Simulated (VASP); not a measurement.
Crystal: MgH2.

```
Mg H
1.0
     3.34971    0.06669    0.00696
     0.06669    3.23264    0.02505
     0.01137    0.04091    5.35694
Mg H
2 4
Direct
  0.47459 0.50615 0.50645
  0.51281 0.50510 0.98437
  0.03736 0.51808 0.26447
  0.96380 0.48883 0.74009
  0.48994 0.97081 0.24511
  0.52150 0.01103 0.75950
```

```yaml
Program: VASP 6.6.1
Task: relaxation of cell and atoms
Functional: PBE
Potentials_or_basis: VASP PAW PBE potentials, release 64 (Mg_sv, H)
Cutoff: 600 eV
k_mesh: 6 × 6 × 4
Occupations: gaussian, width 0.2 eV
Spin: no spin polarisation
```

At the start: pressure 0.5 GPa; volume 9.66 Å³/atom.

Problem. Where does the relaxation end?

Solution. Over 68 steps the energy falls by 186.4 meV/atom and the volume is 10.57 Å³/atom (+9.4 %); space group P1 (No. 1, to 0.1 Å) before, Pmc2_1 (No. 26, to 0.1 Å).

Step by step:
| step | energy change (eV) | largest force (eV/Å) | pressure (GPa) | volume (Å³) |
| --- | --- | --- | --- | --- |
| 1 | 0.0000 | 1.2382 | 0.52 | 57.98 |
| 3 | -0.1256 | 0.5198 | -0.41 | 58.38 |
| 5 | -0.2044 | 0.1206 | -0.35 | 57.90 |
| 7 | -0.2086 | 0.1320 | -0.02 | 57.46 |
| 9 | -0.2108 | 0.0724 | 0.20 | 57.22 |
| 11 | -0.2250 | 0.3023 | 0.07 | 57.47 |
| 13 | -0.2582 | 0.8781 | 0.51 | 58.55 |
| 15 | -0.2702 | 0.7563 | 0.25 | 58.24 |
| 17 | -0.2706 | 0.7607 | 0.24 | 58.25 |
| 19 | -0.2721 | 0.7794 | 0.27 | 58.30 |
| 21 | -0.2741 | 0.8500 | 0.38 | 58.51 |
| 23 | -0.2847 | 0.8632 | 0.36 | 58.58 |
| 25 | -0.3317 | 0.9142 | 0.30 | 58.87 |
| 27 | -0.4786 | 0.9919 | 0.50 | 60.01 |
| 29 | -0.5159 | 1.0637 | 0.94 | 60.77 |
| 31 | -0.8534 | 0.5603 | -0.01 | 62.94 |
| 33 | -0.8673 | 0.4748 | -0.10 | 63.41 |
| 35 | -0.9677 | 0.3922 | -0.34 | 63.01 |
| 37 | -0.9758 | 0.5177 | -0.28 | 62.87 |
| 39 | -1.0314 | 0.2709 | 0.22 | 62.19 |
| 41 | -1.0484 | 0.1894 | -0.10 | 62.47 |
| 43 | -1.0548 | 0.0886 | 0.17 | 62.43 |
| 45 | -1.0588 | 0.0987 | 0.18 | 62.82 |
| 47 | -1.0625 | 0.1101 | -0.51 | 63.74 |
| 49 | -1.0697 | 0.0874 | -0.36 | 63.72 |
| 51 | -1.0799 | 0.1192 | -0.12 | 63.56 |
| 53 | -1.0787 | 0.2633 | 0.39 | 62.53 |
| 55 | -1.0941 | 0.1109 | 0.06 | 63.16 |
| 57 | -1.0986 | 0.0953 | -0.06 | 63.16 |
| 59 | -1.1038 | 0.1126 | 0.08 | 62.97 |
| 61 | -1.1115 | 0.0790 | 0.01 | 63.02 |
| 63 | -1.1153 | 0.0676 | 0.01 | 63.07 |
| 65 | -1.1169 | 0.0498 | 0.07 | 63.12 |
| 67 | -1.1180 | 0.0413 | -0.01 | 63.36 |
| 68 | -1.1184 | 0.0240 | 0.00 | 63.43 |

Final structure:
```
Mg H
1.0
     3.19103    0.00350    0.02619
     0.00904    3.34613    0.01849
    -0.03960   -0.00555    5.94005
Mg H
2 4
Direct
  0.63720 0.49761 0.47233
  0.36606 0.50034 0.97228
  0.89237 0.49870 0.15587
  0.10707 0.50296 0.65705
  0.45756 0.99962 0.37140
  0.53974 0.00077 0.87107
```

Caveat: the cutoff is under 1.25 times the usual one of these potentials, so pressure, stress and relaxed cells hold a basis-set (Pulay) error.

Follow-up:

A setting needs another look in the VASP run above. ENCUT = 600 eV leaves little margin over the default cutoff (ENMAX) of the Mg_sv potential. An incomplete basis shows most in the stress, where it acts as a false pressure (Pulay stress), and so also in a relaxed cell. The usual choice for stresses is about 1.3 times the largest ENMAX.

So the calculation was run again with this line in the INCAR, all else as before:

```
ENCUT = 650
```

|  | first run | second run |
| --- | --- | --- |
| relaxed volume per atom (Å³) | 10.57 | 10.76 |
| relaxed length of the first cell vector (Å) | 3.191 | 3.165 |
| relaxed length of the second cell vector (Å) | 3.346 | 3.374 |
| relaxed length of the third cell vector (Å) | 5.940 | 6.043 |
| gap on the k mesh (eV) | 1.94 | 1.87 |

With the change the relaxed volume per atom grows by 0.19 Å³ (1.8 %) and the gap falls by 0.07 eV. As far as this setting goes, the second run's values are the better ones. But the second run ends far from its input cell, whose plane waves it kept, so it should be relaxed again from there. The other settings and the input cell are as before, and weren't tested.

Both runs used VASP 6.6.1, the later one in a build with local bug fixes that don't change this comparison. The second took 29 min on one core of an Intel Xeon 6975P-C, on a shared host.

Command line:

```sh
cat potpaw_PBE.64/Mg_sv/POTCAR potpaw_PBE.64/H/POTCAR > POTCAR
mpirun -np 1 vasp_std > vasp.out
```
